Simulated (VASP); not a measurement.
# CaSe (Pm-3m) in VASP: a series of runs

Runs on CaSe. Level: PBE. Tasks: G0W0 quasiparticle levels.

Program: VASP 6.6.1. These are calculated values, not measurements. Logs are shortened: lines on timing, memory, paths and dates and some standing lists are left out, and cuts for length are marked.

### 1 The cell of the first run

It takes space group Pm-3m (No. 221, cubic). Conventional cell: a = 3.635 Å, b = 3.635 Å, c = 3.635 Å, α = 90.00°, β = 90.00°, γ = 90.00°. Within 4.1 Å of Ca (site symmetry m-3m) lie 8 Se at 3.15 Å and 6 Ca at 3.63 Å. Se (site symmetry m-3m) has 8 Ca at 3.15 Å and 6 Se at 3.63 Å within 4.1 Å.

### 2 G0W0 quasiparticle levels, PBE

The input, POSCAR:

```
CaSe
1.0
    3.6347849166      0.0000000000      0.0000000000
    0.0000000000      3.6347849166      0.0000000000
    0.0000000000      0.0000000000      3.6347849166
Ca Se
1 1
Direct
    0.0000000000      0.0000000000      0.0000000000
    0.5000000000      0.5000000000      0.5000000000
```

The input, INCAR.step1:

```
SYSTEM = CaSe
  PREC = Accurate
  ENCUT = 500
  EDIFF = 1E-8
  ISMEAR = 0
  SIGMA = 0.01
  LREAL = .False.
  LASPH = .True.
  NELM = 100
  ALGO = Normal
  LWAVE = .True.
  LCHARG = .False.
  GGA = PE
```

The input, INCAR.step2:

```
SYSTEM = CaSe
  PREC = Accurate
  ENCUT = 500
  EDIFF = 1E-8
  ISMEAR = 0
  SIGMA = 0.01
  LREAL = .False.
  LASPH = .True.
  NELM = 1
  ALGO = Exact
  LWAVE = .True.
  LCHARG = .False.
  GGA = PE
  NBANDS = 271
  LOPTICS = .True.
  ISTART = 1
```

The input, INCAR.step3:

```
SYSTEM = CaSe
  PREC = Accurate
  ENCUT = 500
  EDIFF = 1E-8
  ISMEAR = 0
  SIGMA = 0.01
  LREAL = .False.
  LASPH = .True.
  ALGO = EVGW0
  LWAVE = .False.
  LCHARG = .False.
  GGA = PE
  NELMGW = 1
  NBANDS = 271
  ENCUTGW = 180.0
  NOMEGA = 48
  PRECFOCK = Fast
  ISTART = 1
  NBANDSGW = 16
```

The input, KPOINTS:

```
Automatic mesh
0
Gamma
  4 4 4
  0 0 0
```

Potentials or basis: VASP PAW PBE potentials, release 64 (Ca_sv_GW, Se_GW).

On the command line:

```sh
$ cat potpaw_PBE.64/Ca_sv_GW/POTCAR potpaw_PBE.64/Se_GW/POTCAR > POTCAR
$ cp INCAR.step1 INCAR
$ mpirun -np 1 vasp_std > vasp.out
$ cp INCAR.step2 INCAR
$ mpirun -np 1 vasp_std > vasp.out
$ cp INCAR.step3 INCAR
$ mpirun -np 1 vasp_std > vasp.out
```

OUTCAR:

```text
SYSTEM = CaSe
   PREC = Accurate
   ENCUT = 500
   EDIFF = 1E-8
   ISMEAR = 0
   LREAL = .False.
   LASPH = .True.
   GGA = PE
   NELMGW = 1
   ENCUTGW = 180.0
   PRECFOCK = Fast
   ISTART = 1

 ion  position               nearest neighbor table
   1  0.000  0.000  0.000-   2 3.15   2 3.15   2 3.15   2 3.15   2 3.15   2 3.15   2 3.15   2 3.15

   2  0.500  0.500  0.500-   1 3.15   1 3.15   1 3.15   1 3.15   1 3.15   1 3.15   1 3.15   1 3.15

  LATTYP: Found a simple cubic cell.
 ALAT       =     3.6347849166

  Lattice vectors:

 A1 = (   3.6347849166,   0.0000000000,   0.0000000000)
 A2 = (   0.0000000000,   3.6347849166,   0.0000000000)
 A3 = (   0.0000000000,   0.0000000000,   3.6347849166)

Analysis of symmetry for initial positions (statically):
=====================================================================
 Subroutine PRICEL returns:
 Original cell was already a primitive cell.

 Routine SETGRP: Setting up the symmetry group for a
 simple cubic supercell.

 Subroutine GETGRP returns: Found 48 space group operations
 (whereof 48 operations were pure point group operations)
 out of a pool of 48 trial point group operations.

The static configuration has the point symmetry O_h .

Analysis of symmetry for dynamics (positions and initial velocities):
=====================================================================
 Subroutine PRICEL returns:
 Original cell was already a primitive cell.

 Routine SETGRP: Setting up the symmetry group for a
 simple cubic supercell.

 Subroutine GETGRP returns: Found 48 space group operations
 (whereof 48 operations were pure point group operations)
 out of a pool of 48 trial point group operations.

The dynamic configuration has the point symmetry O_h .

 Subroutine INISYM returns: Found 48 space group operations
 (whereof 48 operations are pure point group operations),
 and found     1 'primitive' translations

----------------------------------------------------------------------------------------

                                     Primitive cell

  volume of cell :      48.0215

  direct lattice vectors                    reciprocal lattice vectors
     3.634784917  0.000000000  0.000000000     0.275119443  0.000000000  0.000000000
     0.000000000  3.634784917  0.000000000     0.000000000  0.275119443  0.000000000
     0.000000000  0.000000000  3.634784917     0.000000000  0.000000000  0.275119443

  length of vectors
     3.634784917  3.634784917  3.634784917     0.275119443  0.275119443  0.275119443

  position of ions in fractional coordinates (direct lattice)
     0.000000000  0.000000000  0.000000000
     0.500000000  0.500000000  0.500000000

  ion indices of the primitive-cell ions
   primitive index   ion index
                 1           1
                 2           2

----------------------------------------------------------------------------------------

 KPOINTS: Automatic mesh

Automatic generation of k-mesh.
 Grid dimensions read from file:
 generate k-points for:    4    4    4

 Generating k-lattice:

  Cartesian coordinates                     Fractional coordinates (reciprocal lattice)
     0.068779861  0.000000000  0.000000000     0.250000000  0.000000000  0.000000000
     0.000000000  0.068779861  0.000000000     0.000000000  0.250000000  0.000000000
     0.000000000  0.000000000  0.068779861     0.000000000  0.000000000  0.250000000

  Length of vectors
     0.068779861  0.068779861  0.068779861

  Shift w.r.t. Gamma in fractional coordinates (k-lattice)
     0.000000000  0.000000000  0.000000000

 Subroutine IBZKPT returns following result:
 ===========================================

 Found     10 irreducible k-points:

 Following reciprocal coordinates:
            Coordinates               Weight
  0.000000  0.000000  0.000000      1.000000
  0.250000  0.000000  0.000000      6.000000
  0.500000  0.000000  0.000000      3.000000
  0.250000  0.250000  0.000000     12.000000
  0.500000  0.250000  0.000000     12.000000
  0.500000  0.500000  0.000000      3.000000
  0.250000  0.250000  0.250000      8.000000
  0.500000  0.250000  0.250000     12.000000
  0.500000  0.500000  0.250000      6.000000
  0.500000  0.500000  0.500000      1.000000
   k-points           NKPTS =     10   k-points in BZ     NKDIM =     64   number of bands    NBANDS=    271
   number of dos      NEDOS =    301   number of ions     NIONS =      2
   total plane-waves  NPLWV =  21952
   dimension x,y,z NGX =    28 NGY =   28 NGZ =   28
   dimension x,y,z NGXF=    56 NGYF=   56 NGZF=   56
   ions per type =               1   1
   NGX,Y,Z   is equivalent  to a cutoff of  12.81, 12.81, 12.81 a.u.
   NGXF,Y,Z  is equivalent  to a cutoff of  25.61, 25.61, 25.61 a.u.
 SYSTEM =  CaSe
   PREC   = accura    normal or accurate (medium, high low for compatibility)
   ISTART =      1    job   : 0-new  1-cont  2-samecut
   ICHARG =      0    charge: 1-file 2-atom 10-const
   ISPIN  =      1    spin polarized calculation?
   LNONCOLLINEAR =      F non collinear calculations
   LSORBIT =      F    spin-orbit coupling
   LASPH  =      T    aspherical Exc in radial PAW
   ENCUT  =  500.0 eV  36.75 Ry    6.06 a.u.   6.63  6.63  6.63*2*pi/ulx,y,z
   NELM   =     60;   NELMIN=  2; NELMDL=  0     # of ELM steps
   EDIFF  = 0.1E-07   stopping-criterion for ELM
   LREAL  =      F    real-space projection
   EDIFFG = 0.1E-06   stopping-criterion for IOM
   NSW    =      0    number of steps for IOM
   IBRION =     -1    ionic relax: 0-MD 1-quasi-New 2-CG
   NFREE  =      0    steps in history (QN), initial steepest desc. (CG)
   ISIF   =      0    stress and relaxation
   ISYM   =      3    0-nonsym 1-usesym 2-fastsym
   POTIM  = 0.5000    time-step for ionic-motion
   TEBEG  =    0.0;   TEEND  =   0.0 temperature during run
   PSTRESS=    0.0 pullay stress
   NELECT =      16.0000    total number of electrons
   NUPDOWN=      -1.0000    fix difference up-down
   EMIN   =  10.00;   EMAX   =-10.00  energy-range for DOS
   EFERMI =   0.00;   METHOD = LEGACY
   ISMEAR =     0;   SIGMA  =   0.01  broadening in eV -4-tet -1-fermi 0-gaus
   EFERMI_NEDOS =   21; number of points for ismear=-14 and -15
   IALGO  =     38    algorithm
   IMIX   =      4    mixing-type and parameters
     AMIX     =   0.40;   BMIX     =  1.00
     AMIX_MAG =   1.60;   BMIX_MAG =  1.00
  volume/ion in A,a.u.               =      24.01       162.03
  Fermi-wavevector in a.u.,A,eV,Ry     =   1.134931  2.144709 17.525233  1.288068
  Thomas-Fermi vector in A             =   2.271635
   LORBIT       =      0    0 simple, 1 ext, 2 COOP (PROOUT), +10 PAW based schemes
   GGA     = PE    functional components
   LHFCALC =     T    Hartree Fock is set to
   PRECFOCK=fast      Normal, Fast or Accurate (Low or Medium for compatibility)
   ENCUT4O =  -1.0   cutoff for four orbital integrals eV
   NKREDX  =     1    reduce k-point grid by
   NKREDY  =     1    reduce k-point grid by
   NKREDZ  =     1    reduce k-point grid by
   AEXX    =    1.0000 exact exchange contribution
   HFSCREEN=    0.0000 screening length (either q_TF or 0.3 A-1)
   HFSCREENC=   0.0000 screening length for correlation (either q_TF or 0.3 A-1)
   ENCUTFOCK=  -1.0 apply spherical cutoff to Coloumb kernel
   IVDW    =     0    specifies the selected vdW correction
   LEPSILON=     F    determine dielectric tensor
   LRPA    =     F    only Hartree local field effects (RPA)
   LRPAFORCE           =     F    calculate RPA forces
   ENCUTGW             = 180.0    cutoff for response function in eV
   ENCUTGWSOFT         = 144.0    soft cutoff for Coulomb kernel in GW response function in eV
   ENCUTLF             =  -1.0    cutoff for local field effects
   NELMGW              =     1    number of iterations in solving QP/BSE equation
   NELMHF              =     1    number of iterations in the inner HF iteration
   NKREDLFX            =     1    NKREDLFY  =   1   NKREDLFZ  =   1
 non-spin polarized calculation
 Gauss-broadening in eV      SIGMA  =   0.01
  energy-cutoff  :      500.00
  volume of cell :       48.02
 maximum number of plane-waves:      1234
 NGX is ok and might be reduce to    28
  NGX = 16; NGY = 16; NGZ = 16
   NGX = 13   NGY = 13   NGZ = 13
 maximum number of plane-waves:       280

 QP shifts <psi_nk| G(iteration)W_0 |psi_nk>: iteration 1
 for sc-GW calculations column KS-energies equals QP-energies in previous step
 and V_xc(KS)=  KS-energies - (<T + V_ion + V_H > + <T+V_H+V_ion>^1  + <V_x>^1)

 k-point   1 :       0.0000    0.0000    0.0000
  band No.  KS-energies  QP-energies   sigma(KS)   V_xc(KS)     V^pw_x(r,r')   Z            occupation Imag(sigma)

      1     -35.7799     -36.7606     -22.4480     -20.7166     -34.4249       0.5664       2.0000       1.1863
      2     -16.7152     -18.3694     -22.4414     -19.9924     -27.9086       0.6755       2.0000       0.4893
      3     -16.7152     -18.3694     -22.4414     -19.9924     -27.9086       0.6755       2.0000       0.4893
      4     -16.7152     -18.3694     -22.4414     -19.9924     -27.9086       0.6755       2.0000       0.4893
      5      -7.4331      -8.3156     -13.6139     -12.3140     -19.7604       0.6789       2.0000       1.4228
      6       4.7262       3.7875     -13.1536     -11.9188     -14.5941       0.7602       2.0000       0.1987
[... 8 lines left out ...]
     15      14.6933      15.8701     -11.3665     -12.8898      -5.7400       0.7725       0.0000      -0.6937
     16      14.6933      15.8701     -11.3665     -12.8898      -5.7400       0.7725       0.0000      -0.6937

 k-point   2 :       0.2500    0.0000    0.0000
  band No.  KS-energies  QP-energies   sigma(KS)   V_xc(KS)     V^pw_x(r,r')   Z            occupation Imag(sigma)

      1     -35.7736     -36.7566     -22.4553     -20.7250     -34.4317       0.5681       2.0000       1.1867
      2     -16.8073     -18.4366     -22.2647     -19.8325     -27.7866       0.6698       2.0000       0.5305
      3     -16.7067     -18.3606     -22.4518     -20.0069     -27.9157       0.6765       2.0000       0.4863
      4     -16.7067     -18.3606     -22.4518     -20.0069     -27.9157       0.6765       2.0000       0.4863
      5      -7.0926      -7.9651     -13.8625     -12.5782     -19.8572       0.6794       2.0000       1.3388
      6       2.1667       1.2137     -11.9585     -10.6761     -13.9146       0.7431       2.0000       0.2892
[... 8 lines left out ...]
     15      13.3170      13.8896      -9.7209     -10.4620      -4.7274       0.7728       0.0000      -0.4342
     16      15.4195      16.4728     -11.5276     -12.8827      -5.7454       0.7773       0.0000      -0.7772

 k-point   3 :       0.5000    0.0000    0.0000
  band No.  KS-energies  QP-energies   sigma(KS)   V_xc(KS)     V^pw_x(r,r')   Z            occupation Imag(sigma)

      1     -35.7673     -36.7539     -22.4626     -20.7333     -34.4385       0.5705       2.0000       1.1871
      2     -16.8972     -18.5086     -22.0965     -19.6813     -27.6727       0.6672       2.0000       0.5724
      3     -16.6982     -18.3525     -22.4615     -20.0215     -27.9216       0.6780       2.0000       0.4831
      4     -16.6982     -18.3525     -22.4615     -20.0215     -27.9216       0.6780       2.0000       0.4831
      5      -6.6940      -7.5445     -14.1775     -12.9243     -20.0046       0.6786       2.0000       1.2433
      6       0.6741      -0.3575     -11.6041     -10.1942     -14.2195       0.7317       2.0000       0.4234
[... 114 lines left out ...]
      1     -35.7493     -36.7496     -22.4892     -20.7563     -34.4567       0.5772       2.0000       1.1911
      2     -16.8444     -18.4768     -22.2350     -19.7974     -27.7385       0.6697       2.0000       0.5091
      3     -16.8444     -18.4768     -22.2350     -19.7974     -27.7385       0.6697       2.0000       0.5091
      4     -16.7581     -18.4013     -22.3646     -19.9319     -27.8388       0.6755       2.0000       0.4881
      5      -6.1216      -6.9240     -14.2106     -13.0306     -19.8907       0.6800       2.0000       1.1660
      6       1.9620       0.9785     -12.3099     -10.9776     -14.5254       0.7383       2.0000       0.3104
[... 8 lines left out ...]
     15      12.8320      13.7420     -11.6049     -12.8265      -5.9584       0.7450       0.0000      -0.5947
     16      12.8320      13.7420     -11.6049     -12.8265      -5.9584       0.7450       0.0000      -0.5947

 k-point  10 :       0.5000    0.5000    0.5000
  band No.  KS-energies  QP-energies   sigma(KS)   V_xc(KS)     V^pw_x(r,r')   Z            occupation Imag(sigma)

      1     -35.7435     -36.7455     -22.4986     -20.7637     -34.4632       0.5776       2.0000       1.1914
      2     -16.8313     -18.4548     -22.2471     -19.8229     -27.7432       0.6697       2.0000       0.4989
      3     -16.8313     -18.4548     -22.2471     -19.8229     -27.7432       0.6697       2.0000       0.4989
      4     -16.8313     -18.4548     -22.2471     -19.8229     -27.7432       0.6697       2.0000       0.4989
      5      -5.8160      -6.5977     -14.3812     -13.2269     -19.9448       0.6772       2.0000       1.1006
      6       1.8934       0.9664     -12.1983     -10.9395     -14.3791       0.7364       2.0000       0.3153
[... 8 lines left out ...]
     15      11.3385      13.0052     -13.9528     -16.3091      -8.1060       0.7073       0.0000      -0.4729
     16      11.3385      13.0052     -13.9528     -16.3091      -8.1060       0.7073       0.0000      -0.4729
```

It took 12 min on 1 thread of Intel Xeon 8259CL, shared host; peak memory 0.64 GiB.

Results:

```
Band gap on the k mesh, mean-field level : 0.74 eV, direct
Quasiparticle gap                        : 2.10 eV
Least direct quasiparticle gap           : 2.10 eV
```

Mean-field levels at points of the mesh, in eV from the valence-band top:
```tsv
k point	band 4	band 5	band 6	band 7	band 8	band 9	band 10	band 11	band 12
(0.00, 0.00, 0.00)	-22.31	-13.03	-0.87	-0.87	-0.87	1.06	1.06	2.06	4.33
(0.50, 0.00, 0.00)	-22.30	-12.29	-4.92	-1.05	-1.05	1.98	4.58	4.59	4.76
(0.50, 0.50, 0.00)	-22.28	-11.98	-3.57	-3.57	0.00	0.74	2.90	3.13	3.13
(0.50, 0.50, 0.50)	-22.43	-11.41	-3.71	-3.71	-3.71	3.81	3.81	3.81	5.42
```

Caveat: the k points lie up to 0.43 Å⁻¹ apart; screening cutoff and mesh are small and nothing is extrapolated, so the quasiparticle values aren't converged.

[end of part 1 of 2]

Follow-up:

The output of the VASP run above holds a warning:

```
Automatic setting of frequency mesh for GW failed. Frequency mesh
properly not suitable for determining QP energies. Consider
increasing number of kpoints.
```

The frequency grid, with NOMEGA = 48 and OMEGAMAX left to VASP, is too coarse for a Kohn–Sham gap of 0.74 eV. The warning speaks of k-points, but it appears when OMEGAMAX/NOMEGA is more than about half the Kohn–Sham gap, and a denser frequency grid ends it on the same k mesh.

The run was repeated with these lines in the INCAR, and nothing else changed:

```
NOMEGA = 96
OMEGAMAX = 30
```

The warning no longer appears. A third run, with NOMEGA = 192, tests whether that is enough.

|  | first run | second run | third run |
| --- | --- | --- | --- |
| quasiparticle gap (eV) | 2.10 | 2.02 | 2.00 |

The coarse grid made the gap 0.08 eV wider than the second run's. Refining further moves it by only 0.02 eV, so about 2.00 eV is the value to keep from these settings. The k mesh, the bands and the response cutoff are unchanged, so this says nothing about their convergence.

All runs used VASP 6.6.1, the later ones in a build with local bug fixes that don't change this comparison. The second took 12 min on one core of an Intel Xeon Platinum 8375C, on a shared host.
